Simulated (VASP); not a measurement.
# CdS (Fm-3m) in VASP: G0W0 quasiparticle levels with PBE

Aim: the G0W0 quasiparticle levels of CdS with PBE.

Program: VASP 6.6.1. These are calculated values, not measurements. Logs are shortened: lines on timing, memory, paths and dates and some standing lists are left out, and cuts for length are marked.

### Step 1. The cell of the first run

It takes space group Fm-3m (No. 225, cubic). Conventional cell: a = 5.454 Å, b = 5.454 Å, c = 5.454 Å, α = 90.00°, β = 90.00°, γ = 90.00°. Within 3.6 Å of Cd (site symmetry m-3m) lie 6 S at 2.73 Å. S (site symmetry m-3m) has 6 Cd at 2.73 Å within 3.6 Å.

### Step 2. G0W0 quasiparticle levels, PBE

File POSCAR:

```
CdS
1.0
    0.0000000000      2.7267765504      2.7267765504
    2.7267765504      0.0000000000      2.7267765504
    2.7267765504      2.7267765504      0.0000000000
Cd S
1 1
Direct
    0.0000000000      0.0000000000      0.0000000000
    0.5000000000      0.5000000000      0.5000000000
```

File INCAR.step1:

```
  PREC = Accurate
  ENCUT = 500
  EDIFF = 1E-8
  ISMEAR = 0
  SIGMA = 0.01
  LREAL = False
  LASPH = True
  NELM = 80
  ALGO = Normal
  LWAVE = True
  LCHARG = False
  GGA = PE
```

File INCAR.step2:

```
  PREC = Accurate
  ENCUT = 500
  EDIFF = 1E-8
  ISMEAR = 0
  SIGMA = 0.01
  LREAL = False
  LASPH = True
  NELM = 1
  ALGO = Exact
  LWAVE = True
  LCHARG = False
  GGA = PE
  NBANDS = 161
  LOPTICS = True
  ISTART = 1
```

File INCAR.step3:

```
  PREC = Accurate
  ENCUT = 500
  EDIFF = 1E-8
  ISMEAR = 0
  SIGMA = 0.01
  LREAL = False
  LASPH = True
  ALGO = EVGW0
  LWAVE = False
  LCHARG = False
  GGA = PE
  NELMGW = 1
  NBANDS = 161
  ENCUTGW = 140.0
  NOMEGA = 96
  PRECFOCK = Fast
  ISTART = 1
  NBANDSGW = 17
  OMEGAMAX = 20
```

File KPOINTS:

```
regular mesh
0
Gamma
  4 4 4
```

Potentials or basis: VASP PAW PBE potentials, release 64 (Cd_GW, S_GW).

Command:

```sh
$ cat potpaw_PBE.64/Cd_GW/POTCAR potpaw_PBE.64/S_GW/POTCAR > POTCAR
$ cp INCAR.step1 INCAR
$ mpirun -np 1 vasp_std > vasp.out
$ cp INCAR.step2 INCAR
$ mpirun -np 1 vasp_std > vasp.out
$ cp INCAR.step3 INCAR
$ mpirun -np 1 vasp_std > vasp.out
```

OUTCAR:

```text
PREC = Accurate
   ENCUT = 500
   EDIFF = 1E-8
   ISMEAR = 0
   LREAL = False
   LASPH = True
   GGA = PE
   NELMGW = 1
   ENCUTGW = 140.0
   PRECFOCK = Fast
   ISTART = 1

 ion  position               nearest neighbor table
   1  0.000  0.000  0.000-   2 2.73   2 2.73   2 2.73   2 2.73   2 2.73   2 2.73
   2  0.500  0.500  0.500-   1 2.73   1 2.73   1 2.73   1 2.73   1 2.73   1 2.73

  LATTYP: Found a face centered cubic cell.
 ALAT       =     5.4535531008

  Lattice vectors:

 A1 = (   0.0000000000,   2.7267765504,   2.7267765504)
 A2 = (   2.7267765504,   0.0000000000,   2.7267765504)
 A3 = (   2.7267765504,   2.7267765504,   0.0000000000)

Analysis of symmetry for initial positions (statically):
=====================================================================
 Subroutine PRICEL returns:
 Original cell was already a primitive cell.

 Routine SETGRP: Setting up the symmetry group for a
 face centered cubic supercell.

 Subroutine GETGRP returns: Found 48 space group operations
 (whereof 48 operations were pure point group operations)
 out of a pool of 48 trial point group operations.

The static configuration has the point symmetry O_h .

Analysis of symmetry for dynamics (positions and initial velocities):
=====================================================================
 Subroutine PRICEL returns:
 Original cell was already a primitive cell.

 Routine SETGRP: Setting up the symmetry group for a
 face centered cubic supercell.

 Subroutine GETGRP returns: Found 48 space group operations
 (whereof 48 operations were pure point group operations)
 out of a pool of 48 trial point group operations.

The dynamic configuration has the point symmetry O_h .

 Subroutine INISYM returns: Found 48 space group operations
 (whereof 48 operations are pure point group operations),
 and found     1 'primitive' translations

----------------------------------------------------------------------------------------

                                     Primitive cell

  volume of cell :      40.5489

  direct lattice vectors                    reciprocal lattice vectors
     0.000000000  2.726776550  2.726776550    -0.183366694  0.183366694  0.183366694
     2.726776550  0.000000000  2.726776550     0.183366694 -0.183366694  0.183366694
     2.726776550  2.726776550  0.000000000     0.183366694  0.183366694 -0.183366694

  length of vectors
     3.856244379  3.856244379  3.856244379     0.317600430  0.317600430  0.317600430

  position of ions in fractional coordinates (direct lattice)
     0.000000000  0.000000000  0.000000000
     0.500000000  0.500000000  0.500000000

  ion indices of the primitive-cell ions
   primitive index   ion index
                 1           1
                 2           2

----------------------------------------------------------------------------------------

 KPOINTS: regular mesh

Automatic generation of k-mesh.
 Grid dimensions read from file:
 generate k-points for:    4    4    4

 Generating k-lattice:

  Cartesian coordinates                     Fractional coordinates (reciprocal lattice)
    -0.045841673  0.045841673  0.045841673     0.250000000  0.000000000  0.000000000
     0.045841673 -0.045841673  0.045841673     0.000000000  0.250000000  0.000000000
     0.045841673  0.045841673 -0.045841673     0.000000000  0.000000000  0.250000000

  Length of vectors
     0.079400107  0.079400107  0.079400107

  Shift w.r.t. Gamma in fractional coordinates (k-lattice)
     0.000000000  0.000000000  0.000000000

 Subroutine IBZKPT returns following result:
 ===========================================

 Found      8 irreducible k-points:

 Following reciprocal coordinates:
            Coordinates               Weight
  0.000000  0.000000  0.000000      1.000000
  0.250000  0.000000  0.000000      8.000000
  0.500000  0.000000  0.000000      4.000000
  0.250000  0.250000  0.000000      6.000000
  0.500000  0.250000  0.000000     24.000000
 -0.250000  0.250000  0.000000     12.000000
  0.500000  0.500000  0.000000      3.000000
 -0.250000  0.500000  0.250000      6.000000
   k-points           NKPTS =      8   k-points in BZ     NKDIM =     64   number of bands    NBANDS=    161
   number of dos      NEDOS =    301   number of ions     NIONS =      2
   total plane-waves  NPLWV =  21952
   dimension x,y,z NGX =    28 NGY =   28 NGZ =   28
   dimension x,y,z NGXF=    56 NGYF=   56 NGZF=   56
   ions per type =               1   1
   NGX,Y,Z   is equivalent  to a cutoff of  12.07, 12.07, 12.07 a.u.
   NGXF,Y,Z  is equivalent  to a cutoff of  24.14, 24.14, 24.14 a.u.
 SYSTEM =  unknown system
   PREC   = accura    normal or accurate (medium, high low for compatibility)
   ISTART =      1    job   : 0-new  1-cont  2-samecut
   ICHARG =      0    charge: 1-file 2-atom 10-const
   ISPIN  =      1    spin polarized calculation?
   LNONCOLLINEAR =      F non collinear calculations
   LSORBIT =      F    spin-orbit coupling
   LASPH  =      T    aspherical Exc in radial PAW
   ENCUT  =  500.0 eV  36.75 Ry    6.06 a.u.   7.03  7.03  7.03*2*pi/ulx,y,z
   NELM   =     60;   NELMIN=  2; NELMDL=  0     # of ELM steps
   EDIFF  = 0.1E-07   stopping-criterion for ELM
   LREAL  =      F    real-space projection
   EDIFFG = 0.1E-06   stopping-criterion for IOM
   NSW    =      0    number of steps for IOM
   IBRION =     -1    ionic relax: 0-MD 1-quasi-New 2-CG
   NFREE  =      0    steps in history (QN), initial steepest desc. (CG)
   ISIF   =      0    stress and relaxation
   ISYM   =      3    0-nonsym 1-usesym 2-fastsym
   POTIM  = 0.5000    time-step for ionic-motion
   TEBEG  =    0.0;   TEEND  =   0.0 temperature during run
   PSTRESS=    0.0 pullay stress
   NELECT =      18.0000    total number of electrons
   NUPDOWN=      -1.0000    fix difference up-down
   EMIN   =  10.00;   EMAX   =-10.00  energy-range for DOS
   EFERMI =   0.00;   METHOD = LEGACY
   ISMEAR =     0;   SIGMA  =   0.01  broadening in eV -4-tet -1-fermi 0-gaus
   EFERMI_NEDOS =   21; number of points for ismear=-14 and -15
   IALGO  =     38    algorithm
   IMIX   =      4    mixing-type and parameters
     AMIX     =   0.40;   BMIX     =  1.00
     AMIX_MAG =   1.60;   BMIX_MAG =  1.00
  volume/ion in A,a.u.               =      20.27       136.82
  Fermi-wavevector in a.u.,A,eV,Ry     =   1.248838  2.359962 21.219598  1.559596
  Thomas-Fermi vector in A             =   2.382906
   LORBIT       =      0    0 simple, 1 ext, 2 COOP (PROOUT), +10 PAW based schemes
   GGA     = PE    functional components
   LHFCALC =     T    Hartree Fock is set to
   PRECFOCK=fast      Normal, Fast or Accurate (Low or Medium for compatibility)
   ENCUT4O =  -1.0   cutoff for four orbital integrals eV
   NKREDX  =     1    reduce k-point grid by
   NKREDY  =     1    reduce k-point grid by
   NKREDZ  =     1    reduce k-point grid by
   AEXX    =    1.0000 exact exchange contribution
   HFSCREEN=    0.0000 screening length (either q_TF or 0.3 A-1)
   HFSCREENC=   0.0000 screening length for correlation (either q_TF or 0.3 A-1)
   ENCUTFOCK=  -1.0 apply spherical cutoff to Coloumb kernel
   IVDW    =     0    specifies the selected vdW correction
   LEPSILON=     F    determine dielectric tensor
   LRPA    =     F    only Hartree local field effects (RPA)
   LRPAFORCE           =     F    calculate RPA forces
   ENCUTGW             = 140.0    cutoff for response function in eV
   ENCUTGWSOFT         = 112.0    soft cutoff for Coulomb kernel in GW response function in eV
   ENCUTLF             =  -1.0    cutoff for local field effects
   NELMGW              =     1    number of iterations in solving QP/BSE equation
   NELMHF              =     1    number of iterations in the inner HF iteration
   NKREDLFX            =     1    NKREDLFY  =   1   NKREDLFZ  =   1
 non-spin polarized calculation
 Gauss-broadening in eV      SIGMA  =   0.01
  energy-cutoff  :      500.00
  volume of cell :       40.55
 maximum number of plane-waves:      1056
  NGX = 16; NGY = 16; NGZ = 16
   NGX = 13   NGY = 13   NGZ = 13
 maximum number of plane-waves:       169

 QP shifts <psi_nk| G(iteration)W_0 |psi_nk>: iteration 1
 for sc-GW calculations column KS-energies equals QP-energies in previous step
 and V_xc(KS)=  KS-energies - (<T + V_ion + V_H > + <T+V_H+V_ion>^1  + <V_x>^1)

 k-point   1 :       0.0000    0.0000    0.0000
  band No.  KS-energies  QP-energies   sigma(KS)   V_xc(KS)     V^pw_x(r,r')   Z            occupation Imag(sigma)

      1      -8.1793      -8.5437     -13.2728     -12.6969     -20.7023       0.6327       2.0000       1.1426
      2      -3.0167      -4.8624     -17.9542     -15.3627     -23.1148       0.7122       2.0000       0.1497
      3      -3.0167      -4.8624     -17.9542     -15.3627     -23.1148       0.7122       2.0000       0.1497
      4      -3.0167      -4.8624     -17.9542     -15.3627     -23.1148       0.7122       2.0000       0.1497
      5      -3.0144      -4.8759     -18.0892     -15.5048     -23.3802       0.7203       2.0000       0.2130
      6      -3.0144      -4.8759     -18.0892     -15.5048     -23.3802       0.7203       2.0000       0.2130
[... 9 lines left out ...]
     16      16.1348      16.2813     -10.0754     -10.2699      -3.7267       0.7534       0.0000      -0.4227
     17      16.1348      16.2813     -10.0754     -10.2699      -3.7267       0.7534       0.0000      -0.4227

 k-point   2 :       0.2500    0.0000    0.0000
  band No.  KS-energies  QP-energies   sigma(KS)   V_xc(KS)     V^pw_x(r,r')   Z            occupation Imag(sigma)

      1      -7.6755      -8.0268     -13.5257     -12.9726     -20.8170       0.6351       2.0000       1.0755
      2      -3.1754      -4.9715     -17.8344     -15.3084     -23.1530       0.7110       2.0000       0.2148
      3      -3.1754      -4.9715     -17.8344     -15.3084     -23.1530       0.7110       2.0000       0.2148
      4      -3.0893      -4.9021     -17.7222     -15.1763     -22.8791       0.7121       2.0000       0.1663
      5      -2.9127      -4.7744     -18.0962     -15.4940     -23.2721       0.7154       2.0000       0.1568
      6      -2.9127      -4.7744     -18.0962     -15.4940     -23.2721       0.7154       2.0000       0.1568
[... 9 lines left out ...]
     16      15.5404      15.5236      -9.1684      -9.1467      -3.2994       0.7724       0.0000      -0.3246
     17      20.3642      20.3574      -9.0389      -9.0301      -2.8201       0.7765       0.0000      -0.5516

 k-point   3 :       0.5000    0.0000    0.0000
  band No.  KS-energies  QP-energies   sigma(KS)   V_xc(KS)     V^pw_x(r,r')   Z            occupation Imag(sigma)
[... 85 lines left out ...]
      1      -7.2628      -7.6997     -14.3349     -13.6590     -21.5623       0.6464       2.0000       0.9318
      2      -3.1782      -4.9956     -17.6895     -15.1263     -22.8428       0.7090       2.0000       0.1531
      3      -2.9023      -4.7752     -18.2106     -15.6163     -23.5099       0.7219       2.0000       0.2120
      4      -2.7389      -4.6193     -18.2844     -15.6635     -23.4462       0.7175       2.0000       0.1488
      5      -2.7389      -4.6193     -18.2844     -15.6635     -23.4462       0.7175       2.0000       0.1488
      6      -2.0247      -3.6723     -18.1565     -15.8781     -23.3276       0.7231       2.0000       0.2294
[... 9 lines left out ...]
     16      19.0861      19.4420     -11.1195     -11.6064      -4.5866       0.7310       0.0000      -0.4935
     17      19.0861      19.4420     -11.1195     -11.6064      -4.5866       0.7310       0.0000      -0.4935

 k-point   8 :      -0.2500    0.5000    0.2500
  band No.  KS-energies  QP-energies   sigma(KS)   V_xc(KS)     V^pw_x(r,r')   Z            occupation Imag(sigma)

      1      -7.1055      -7.5150     -14.3367     -13.7081     -21.5391       0.6513       2.0000       0.9358
      2      -3.1578      -4.9352     -17.7931     -15.2944     -23.1352       0.7113       2.0000       0.2318
      3      -3.0151      -4.8426     -17.8058     -15.2447     -22.9548       0.7136       2.0000       0.1622
      4      -3.0151      -4.8426     -17.8058     -15.2447     -22.9548       0.7136       2.0000       0.1622
      5      -2.7388      -4.6216     -18.2848     -15.6638     -23.4468       0.7183       2.0000       0.1486
      6      -2.2179      -3.9023     -18.1533     -15.8251     -23.3670       0.7234       2.0000       0.2282
[... 9 lines left out ...]
     16      19.0595      19.4167     -11.0924     -11.5714      -4.5657       0.7458       0.0000      -0.5005
     17      20.4680      20.8176     -11.2559     -11.7266      -4.7181       0.7426       0.0000      -0.7091
```

It took 3.4 min on 1 thread of Intel Xeon Platinum 8259CL at 2.50GHz (Skylake/Cascade Lake), shared host; peak memory 0.43 GiB.

Results:

```yaml
Quasiparticle_gap: 0.83 eV
Least_direct_quasiparticle_gap: 2.33 eV
Band_gap_of_the_starting_levels_on_the_mesh: 0.21 eV
Least_direct_gap_of_the_starting_levels_on_the_mesh: 1.72 eV
```

Caveat: the k points lie up to 0.50 Å⁻¹ apart; screening cutoff and mesh are small and nothing is extrapolated, so the quasiparticle values aren't converged; the structure was generated, so it needn't be the stable form of CdS.

A closer look at the VASP input:

The output of the VASP run above holds a warning:

```
Automatic setting of frequency mesh for GW failed. Frequency mesh
properly not suitable for determining QP energies. Consider
increasing number of kpoints.
```

The frequency grid, with NOMEGA = 96 and OMEGAMAX = 20, is too coarse for a Kohn–Sham gap of 0.21 eV. The warning speaks of k-points, but it appears when OMEGAMAX/NOMEGA is more than about half the Kohn–Sham gap, and a denser frequency grid ends it on the same k mesh.

The run was repeated with this line in the INCAR, all else as before:

```
NOMEGA = 208
```

The warning no longer appears. A third run, with NOMEGA = 320, tests whether that is enough.

|  | first run | second run | third run |
| --- | --- | --- | --- |
| quasiparticle gap (eV) | 0.83 | 0.84 | 0.85 |
| least direct quasiparticle gap (eV) | 2.33 | 2.33 | 2.36 |

Here the coarse grid did little harm: the three values of the gap lie within 0.02 eV, and those of the direct gap within 0.03 eV. That could only be known by checking. The k mesh, the bands and the response cutoff are unchanged, so this says nothing about their convergence.

All runs used VASP 6.6.1, the later ones in a build with local bug fixes that don't change this comparison. The second took 128 s on one core of an Intel Xeon 6975P-C, on a shared host.
